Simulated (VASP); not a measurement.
# Ru (P6_3/mmc) in VASP: further runs

The runs below take Ru through electric field gradients, elastic constants, vibrations by perturbation theory, with PBE.

All numbers are computed with VASP 6.6.1; they aren't measurements. Logs are shortened: lines on timing, memory, paths and dates and some standing lists are left out, and cuts for length are marked.

## 1. The cell of the first run

It takes space group P6_3/mmc (No. 194, hexagonal). Conventional cell: a = 2.722 Å, b = 2.722 Å, c = 4.297 Å, α = 90.00°, β = 90.00°, γ = 120.00°. Ru (site symmetry -6m2) has 12 Ru at 2.66 to 2.72 Å within 3.5 Å.

## 2. Electric field gradients, PBE

Input file INCAR:

```
PREC = Accurate
ENCUT = 420
EDIFF = 1E-8
ISMEAR = -1
SIGMA = 0.15
LREAL = F
LASPH = T
NELM = 120
ALGO = Normal
ISIF = 2
LWAVE = F
LCHARG = F
GGA = PE
LEFG = T
NBANDS = 23
GGA_COMPAT = F
```

Input file KPOINTS:

```
regular mesh
0
Gamma
  18 18 10
```

Input file POSCAR:

```
Ru
1.0
    2.7222232901      0.0000000000      0.0000000000
   -1.3611116451      2.3575145240      0.0000000000
    0.0000000000      0.0000000000      4.2973136336
Ru
2
Direct
    0.3333333333      0.6666666667      0.2500000000
    0.6666666667      0.3333333333      0.7500000000
```

Potentials or basis: VASP PAW PBE potentials, release 64 (Ru_sv).

Run with:

```
$ cat potpaw_PBE.64/Ru_sv/POTCAR > POTCAR
$ mpirun -np 1 vasp_std > vasp.out
```

OUTCAR:

```text
PREC = Accurate
   ENCUT = 420
   EDIFF = 1E-8
   ISMEAR = -1
   LREAL = F
   LASPH = T
   NELM = 120
   ISIF = 2
   GGA = PE

 ion  position               nearest neighbor table
   1  0.333  0.667  0.250-   2 2.66   2 2.66   2 2.66   2 2.66   2 2.66   2 2.66
   2  0.667  0.333  0.750-   1 2.66   1 2.66   1 2.66   1 2.66   1 2.66   1 2.66

  LATTYP: Found a hexagonal cell.
 ALAT       =     2.7222232901
 C/A-ratio  =     1.5786043890

  Lattice vectors:

 A1 = (   2.7222232901,   0.0000000000,   0.0000000000)
 A2 = (  -1.3611116451,   2.3575145240,   0.0000000000)
 A3 = (   0.0000000000,   0.0000000000,   4.2973136336)

Analysis of symmetry for initial positions (statically):
=====================================================================
 Subroutine PRICEL returns:
 Original cell was already a primitive cell.

 Routine SETGRP: Setting up the symmetry group for a
 hexagonal supercell.

 Subroutine GETGRP returns: Found 24 space group operations
 (whereof 12 operations were pure point group operations)
 out of a pool of 24 trial point group operations.

The static configuration has the point symmetry D_3d.
 The point group associated with its full space group is D_6h.

Analysis of symmetry for dynamics (positions and initial velocities):
=====================================================================
 Subroutine PRICEL returns:
 Original cell was already a primitive cell.

 Routine SETGRP: Setting up the symmetry group for a
 hexagonal supercell.

 Subroutine GETGRP returns: Found 24 space group operations
 (whereof 12 operations were pure point group operations)
 out of a pool of 24 trial point group operations.

The dynamic configuration has the point symmetry D_3d.
 The point group associated with its full space group is D_6h.

 Subroutine INISYM returns: Found 24 space group operations
 (whereof 12 operations are pure point group operations),
 and found     1 'primitive' translations

----------------------------------------------------------------------------------------

                                     Primitive cell

  volume of cell :      27.5788

  direct lattice vectors                    reciprocal lattice vectors
     2.722223290  0.000000000  0.000000000     0.367346795  0.212087771  0.000000000
    -1.361111645  2.357514524  0.000000000     0.000000000  0.424175542  0.000000000
     0.000000000  0.000000000  4.297313634     0.000000000  0.000000000  0.232703518

  length of vectors
     2.722223290  2.722223290  4.297313634     0.424175542  0.424175542  0.232703518

  position of ions in fractional coordinates (direct lattice)
     0.333333333  0.666666667  0.250000000
     0.666666667  0.333333333  0.750000000

  ion indices of the primitive-cell ions
   primitive index   ion index
                 1           1
                 2           2

----------------------------------------------------------------------------------------

 KPOINTS: regular mesh

Automatic generation of k-mesh.
 Grid dimensions read from file:
 generate k-points for:   18   18   10

 Generating k-lattice:

  Cartesian coordinates                     Fractional coordinates (reciprocal lattice)
     0.020408155  0.011782654  0.000000000     0.055555556 -0.000000000  0.000000000
     0.000000000  0.023565308  0.000000000     0.000000000  0.055555556  0.000000000
     0.000000000  0.000000000  0.023270352     0.000000000  0.000000000  0.100000000

  Length of vectors
     0.023565308  0.023565308  0.023270352

  Shift w.r.t. Gamma in fractional coordinates (k-lattice)
     0.000000000  0.000000000  0.000000000

 Subroutine IBZKPT returns following result:
 ===========================================

 Found    222 irreducible k-points:

 Following reciprocal coordinates:
            Coordinates               Weight
  0.000000  0.000000  0.000000      1.000000
  0.055556  0.000000  0.000000      6.000000
  0.111111  0.000000  0.000000      6.000000
  0.166667  0.000000  0.000000      6.000000
  0.222222  0.000000  0.000000      6.000000
  0.277778  0.000000  0.000000      6.000000
[... 16 lines left out ...]
  0.333333  0.111111  0.000000     12.000000
  0.388889  0.111111  0.000000     12.000000
 [... further k-points ...]
   k-points           NKPTS =    222   k-points in BZ     NKDIM =    222   number of bands    NBANDS=     23
   number of dos      NEDOS =    301   number of ions     NIONS =      2
   total plane-waves  NPLWV =   9720
   dimension x,y,z NGX =    18 NGY =   18 NGZ =   30
   dimension x,y,z NGXF=    36 NGYF=   36 NGZF=   60
   ions per type =               2
   NGX,Y,Z   is equivalent  to a cutoff of  10.99, 10.99, 11.61 a.u.
   NGXF,Y,Z  is equivalent  to a cutoff of  21.99, 21.99, 23.21 a.u.
 SYSTEM =  unknown system
   PREC   = accura    normal or accurate (medium, high low for compatibility)
   ISTART =      0    job   : 0-new  1-cont  2-samecut
   ICHARG =      2    charge: 1-file 2-atom 10-const
   ISPIN  =      1    spin polarized calculation?
   LNONCOLLINEAR =      F non collinear calculations
   LSORBIT =      F    spin-orbit coupling
   LASPH  =      T    aspherical Exc in radial PAW
   ENCUT  =  420.0 eV  30.87 Ry    5.56 a.u.   4.55  4.55  7.18*2*pi/ulx,y,z
   NELM   =    120;   NELMIN=  2; NELMDL= -5     # of ELM steps
   EDIFF  = 0.1E-07   stopping-criterion for ELM
   LREAL  =      F    real-space projection
   EDIFFG = 0.1E-06   stopping-criterion for IOM
   NSW    =      0    number of steps for IOM
   IBRION =     -1    ionic relax: 0-MD 1-quasi-New 2-CG
   NFREE  =      0    steps in history (QN), initial steepest desc. (CG)
   ISIF   =      2    stress and relaxation
   ISYM   =      2    0-nonsym 1-usesym 2-fastsym
   POTIM  = 0.5000    time-step for ionic-motion
   TEBEG  =    0.0;   TEEND  =   0.0 temperature during run
   PSTRESS=    0.0 pullay stress
   NELECT =      32.0000    total number of electrons
   NUPDOWN=      -1.0000    fix difference up-down
   EMIN   =  10.00;   EMAX   =-10.00  energy-range for DOS
   EFERMI =   0.00;   METHOD = LEGACY
   ISMEAR =    -1;   SIGMA  =   0.15  broadening in eV -4-tet -1-fermi 0-gaus
   EFERMI_NEDOS =   21; number of points for ismear=-14 and -15
   IALGO  =     38    algorithm
   IMIX   =      4    mixing-type and parameters
     AMIX     =   0.40;   BMIX     =  1.00
     AMIX_MAG =   1.60;   BMIX_MAG =  1.00
  volume/ion in A,a.u.               =      13.79        93.06
  Fermi-wavevector in a.u.,A,eV,Ry     =   1.720282  3.250863 40.264698  2.959372
  Thomas-Fermi vector in A             =   2.796751
   LORBIT       =      0    0 simple, 1 ext, 2 COOP (PROOUT), +10 PAW based schemes
   GGA     = PE    functional components
   LHFCALC =     F    Hartree Fock is set to
   AEXX    =    0.0000 exact exchange contribution
   IVDW    =     0    specifies the selected vdW correction
   LEPSILON=     F    determine dielectric tensor
   LRPA    =     F    only Hartree local field effects (RPA)
 non-spin polarized calculation
  energy-cutoff  :      420.00
  volume of cell :       27.58
 maximum number of plane-waves:       553
   NGX =  9   NGY =  9   NGZ = 15

 number of electron      31.9999975 magnetization

 Free energy of the ion-electron system (eV)
  ---------------------------------------------------
  ext. energy  EPLUGINS =         0.00000000
  ---------------------------------------------------
  free energy    TOTEN  =       -18.63140677 eV

  energy without entropy =      -18.50323797  energy(sigma->0) =      -18.56732237

 E-fermi :  14.8724     XC(G=0): -14.1428

 val. band max:       14.8698577502   @ k =   0.0556   0.0000   0.1000
 cond. band min:      14.8736087713   @ k =   0.2222   0.1111   0.1000
 fundamental gap:      0.0037510211
 Fermi energy:        14.8724066871

 k-point     1 :       0.0000    0.0000    0.0000
  band No.  band energies     occupation
      1     -58.2527      2.00000
      2     -58.0596      2.00000
      3     -28.7181      2.00000
      4     -27.8293      2.00000
      5     -27.8293      2.00000
      6     -27.6643      2.00000
[... 15 lines left out ...]
     22      29.7291      0.00000
     23      32.2907      0.00000

 k-point     2 :       0.0556    0.0000    0.0000
  band No.  band energies     occupation
      1     -58.2486      2.00000
      2     -58.0580      2.00000
      3     -28.7080      2.00000
      4     -27.8506      2.00000
      5     -27.8366      2.00000
      6     -27.6868      2.00000
[... 15 lines left out ...]
     22      29.9208      0.00000
     23      32.4198      0.00000
[... 544 lines left out ...]
     22      25.8635      0.00000
     23      27.4531      0.00000

 k-point    24 :       0.3889    0.1111    0.0000
  band No.  band energies     occupation
      1     -58.0905      2.00000
      2     -58.0268      2.00000
      3     -28.4888      2.00000
      4     -28.3134      2.00000
      5     -28.2601      2.00000
      6     -28.0823      2.00000
[... 15 lines left out ...]
     22      26.7391      0.00000
     23      26.8081      0.00000

 [... further k-points ...]
[... 5 lines left out ...]
  --------------------------------------------------------------------------------------
  -------------------------------------------------------------------------------------
  Total       -0.2905379     -0.2905379     -0.2896589      0.0000000      0.0000000      0.0000000
  in kB      -16.8786693    -16.8786693    -16.8276041      0.0000000      0.0000000      0.0000000
  external PRESSURE =     -16.8616476 kB  Pullay stress =       0.0000000 kB

 VOLUME and BASIS-vectors are now :
 -----------------------------------------------------------------------------
  energy-cutoff  :      420.00
  volume of cell :       27.58
      direct lattice vectors                 reciprocal lattice vectors
     2.722223290  0.000000000  0.000000000     0.367346795  0.212087771  0.000000000
    -1.361111645  2.357514524  0.000000000     0.000000000  0.424175542  0.000000000
     0.000000000  0.000000000  4.297313634     0.000000000  0.000000000  0.232703518

 POSITION                                       TOTAL-FORCE (eV/Angst)
 -----------------------------------------------------------------------------------
     -0.00000      1.57168      1.07433         0.000000      0.000000      0.000000
      1.36111      0.78584      3.22299        -0.000000     -0.000000      0.000000
 -----------------------------------------------------------------------------------
    total drift:                               -0.000000      0.000000     -0.000000

  FREE ENERGIE OF THE ION-ELECTRON SYSTEM (eV)
  ---------------------------------------------------
  free  energy   TOTEN  =       -18.6314067662 eV

  energy  without entropy=      -18.5032379739  energy(sigma->0) =      -18.56732237

 Electric field gradients (V/A^2)
---------------------------------------------------------------------
 ion       V_xx      V_yy      V_zz      V_xy      V_xz      V_yz
---------------------------------------------------------------------
   1       6.787     6.786   -13.573    -0.001    -0.000    -0.000
   2       6.787     6.786   -13.573    -0.001    -0.000    -0.000
---------------------------------------------------------------------

 Electric field gradients after diagonalization (V/A^2)
 (convention: |V_zz| > |V_xx| > |V_yy|)
----------------------------------------------------------------------
 ion       V_xx      V_yy      V_zz     asymmetry (V_yy - V_xx)/ V_zz
----------------------------------------------------------------------
   1       6.788     6.785   -13.573       0.000
   2       6.788     6.785   -13.573       0.000
----------------------------------------------------------------------

           NMR quadrupolar parameters

 Cq : quadrupolar parameter    Cq=e*Q*V_zz/h
 eta: asymmetry parameters     (V_yy - V_xx)/ V_zz
 Q  : nuclear electric quadrupole moment in mb (millibarn)
----------------------------------------------------------------------
 ion       Cq(MHz)       eta       Q (mb)
----------------------------------------------------------------------
   1      -0.033       0.000       1.000
   2      -0.033       0.000       1.000
----------------------------------------------------------------------
```

Wall time 61 s (1 thread of Intel Xeon Platinum 8559C (Emerald Rapids), shared host); peak memory 0.18 GiB.

What came out:

- Free energy: -18.6314 eV
- Pressure: -1.7 GPa
- Band gap on the k mesh: zero (bands 16 and 17 overlap by 3.06 eV)
- Largest electric field gradient by atom: Ru -13.6 V/Å²

Levels at points of the mesh, in eV from the Fermi level:
```tsv
k point	band 14	band 15	band 16	band 17	band 18	band 19
(0.00, 0.00, 0.00)	-1.88	-1.88	-1.39	-1.39	1.15	1.15
(0.50, 0.00, 0.00)	-1.79	-1.49	1.37	1.78	1.87	3.96
(0.00, 0.00, 0.50)	-2.72	-2.66	-2.66	0.52	0.52	0.52
(0.50, 0.00, 0.50)	-1.05	0.42	0.42	1.62	1.62	3.32
```

Electric field gradients, principal values (V/Å²):
```csv
atom,least,middle,greatest (by size)
1 Ru,6.785,6.788,-13.573
2 Ru,6.785,6.788,-13.573
```

Caveat: without QUAD_EFG the Cq values of the log hold for a quadrupole moment of 1 mb, not for the nuclei.

## 3. Elastic constants, PBE

This run uses another cell than the first one, of 12.59 Å³/atom.

Input file INCAR:

```
PREC = Accurate
ENCUT = 500
EDIFF = 1E-8
ISMEAR = -1
SIGMA = 0.15
LREAL = False
LASPH = True
NELM = 120
ALGO = Normal
ISIF = 3
LWAVE = False
LCHARG = False
GGA = PE
IBRION = 6
NFREE = 2
POTIM = 0.015
NSW = 1
GGA_COMPAT = False
```

Input file KPOINTS:

```
Automatic mesh
0
Gamma
  18 18 10
```

Input file POSCAR:

```
Ru
1.0
    2.6376255763      0.0000000000      0.0000000000
   -1.3188127882      2.2842507547      0.0000000000
    0.0000000000      0.0000000000      4.1792259207
Ru
2
Direct
    0.3333333333      0.6666666667      0.2500000000
    0.6666666667      0.3333333333      0.7500000000
```

Potentials or basis: VASP PAW PBE potentials, release 64 (Ru_pv).

Run with:

```
$ cat potpaw_PBE.64/Ru_pv/POTCAR > POTCAR
$ mpirun -np 1 vasp_std > vasp.out
```

Wall time 42 min (1 thread of Intel Xeon 6975P-C (Granite Rapids), shared host); peak memory 0.72 GiB.

The run converged. Its results:

```yaml
Voigt_bulk_modulus: 472 GPa
Highest_phonon_frequency_at_Γ: 315 cm⁻¹
```

Phonon frequencies in cm⁻¹ (negative: imaginary):
```tsv
q point	frequencies
(0.000, 0.000, 0.000)	0 0 0 218 218 315
```

Elastic tensor in Voigt notation (GPa, in the Cartesian axes of the cell as first typed):
```
812 303 278   0   0   0
303 812 278   0   0   0
278 278 905   0   0   0
  0   0   0 242   0   0
  0   0   0   0 242   0
  0   0   0   0   0 254
```

Clamped-ion elastic tensor (GPa):
```
825 290 278   0   0   0
290 825 278   0   0   0
278 278 905   0   0   0
  0   0   0 242   0   0
  0   0   0   0 242   0
  0   0   0   0   0 267
```

On the elastic constants: the cell is under a pressure of 35.1 GPa, the mean of the first three numbers on the first "in kB" line of OUTCAR. That line isn't among those quoted here. By convention, VASP's IBRION = 6 tables give the curvature of the energy in logarithmic strain, while the moduli and stability follow from the slopes of stress against strain. In a stressed cell the two differ by the pressure in the nine constants of the upper-left block (C11, C12, …, C33). So 35.1 GPa was added to those nine, and the others, such as C44, are unchanged. That makes C11 812 GPa in place of 777, and the Voigt bulk modulus 472 GPa in place of 437.

Caveat: the cell is under stress, which shifts elastic constants.

[end of part 1 of 2]

Checking the settings:

The output of one of the VASP runs behind these results (Ru, PBE, 18×18×10 mesh) holds a warning:

```
Your highest band is occupied at some k-points! Unless you are
performing a calculation for an insulator or semiconductor, without
unoccupied bands, you have included TOO FEW BANDS!! Please increase
the parameter NBANDS in file INCAR to ensure that the highest band
is unoccupied at all k-points. It is always recommended to include
a few unoccupied bands to accelerate the convergence of
molecular-dynamics runs (even for insulators or semiconductors),
since the presence of unoccupied bands improves wavefunction
prediction and helps to suppress 'band-crossings'.
```

With 18 bands the highest one wasn't always empty. A run without an empty band can't tell whether further states should be occupied, and if they should, its results are off.

The run was repeated with this line in the INCAR, and nothing else changed:

```
NBANDS = 26
```

The warning no longer appears.

|  | first run | second run |
| --- | --- | --- |
| highest mode of the calculated cell (cm⁻¹) | 315 | 315 |

Here the values hardly move, which could only be known by checking.

Both runs used VASP 6.6.1, the later one in a build with local bug fixes. The second took 20 min on one core of an Intel Xeon 6975P-C, on a shared host.
